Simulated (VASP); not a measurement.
Si7P:

```
CELL_PARAMETERS angstrom
5.47622 0.00000 0.00000
0.00000 5.47622 0.00000
0.00000 0.00000 5.47622
ATOMIC_POSITIONS crystal
Si 0.25262 0.25262 0.25262
Si 0.00000 0.50000 0.50000
Si 0.50000 0.50000 0.00000
Si 0.50000 0.00000 0.50000
Si 0.74738 0.25262 0.74738
Si 0.74738 0.74738 0.25262
Si 0.25262 0.74738 0.74738
P 0.00000 0.00000 0.00000
```

The cell was generated, and may not be a known phase.

```yaml
Program: VASP 6.6.1
Task: relaxation of cell and atoms
Functional: PBE
Potentials_or_basis: VASP PAW PBE potentials, release 64 (Si, P)
Cutoff: 500 eV
k_mesh: 3 × 3 × 3
Occupations: gaussian, width 0.2 eV
Spin: no spin polarisation
```

At the start: pressure -2.2 GPa; volume 20.53 Å³/atom.

**Question.** How do energy, volume and symmetry change on relaxing?

**Answer.** Over 4 steps the energy falls by 5.3 meV/atom and the volume is 19.92 Å³/atom (-3.0 %); space group P-43m (No. 215, to 0.1 Å) before and after.

The path:
```tsv
step	energy change (eV)	largest force (eV/Å)	pressure (GPa)	volume (Å³)
1	0.0000	0.2164	-2.19	164.23
2	-0.0338	0.1581	1.10	157.64
3	-0.0385	0.1763	0.18	159.28
4	-0.0426	0.0547	0.07	159.38
```

Final structure:
```xyz
8
Lattice="5.4218 0.0000 0.0000 0.0000 5.4218 0.0000 0.0000 0.0000 5.4218" Properties=species:S:1:pos:R:3 pbc="T T T"
Si    1.3601    1.3601    1.3601
Si    0.0000    2.7109    2.7109
Si    2.7109    2.7109    0.0000
Si    2.7109    5.4218    2.7109
Si    4.0616    1.3601    4.0616
Si    4.0616    4.0616    1.3601
Si    1.3601    4.0616    4.0616
P     0.0000    5.4218    0.0000
```

Caveat: the k points lie up to 0.39 Å⁻¹ apart in the final cell; the highest band isn't always empty, so the run may have too few bands; the relaxation stopped at a loose force limit of 0.08 eV/Å, so its end isn't a converged minimum.

Time and hardware: the PBE cell relaxation behind this (8 atoms in its input) took 1.7 min (wall time) on one MPI rank of Intel Xeon 8481C. The command was `mpirun -np 1 vasp_std > vasp.out`. The host was shared with other jobs, which can slow a run.

Checking the settings:

The output of the VASP run above holds a warning:

```
Your highest band is occupied at some k-points! Unless you are
performing a calculation for an insulator or semiconductor, without
unoccupied bands, you have included TOO FEW BANDS!! Please increase
the parameter NBANDS in file INCAR to ensure that the highest band
is unoccupied at all k-points. It is always recommended to include
a few unoccupied bands to accelerate the convergence of
molecular-dynamics runs (even for insulators or semiconductors),
since the presence of unoccupied bands improves wavefunction
prediction and helps to suppress 'band-crossings'.
```

With 21 bands the highest one wasn't always empty. A run without an empty band can't tell whether further states should be occupied, and if they should, its results are off.

So the calculation was run again with this line in the INCAR, all else as before:

```
NBANDS = 30
```

The warning no longer appears.

|  | first run | second run |
| --- | --- | --- |
| relaxed volume per atom (Å³) | 19.92 | 19.87 |
| relaxed length of the first cell vector (Å) | 5.422 | 5.417 |

Here the values hardly move, which could only be known by checking.

Both runs used VASP 6.6.1, the later one in a build with local bug fixes. The second took 38 s on one core of an Intel Xeon 6975P-C, on a shared host.
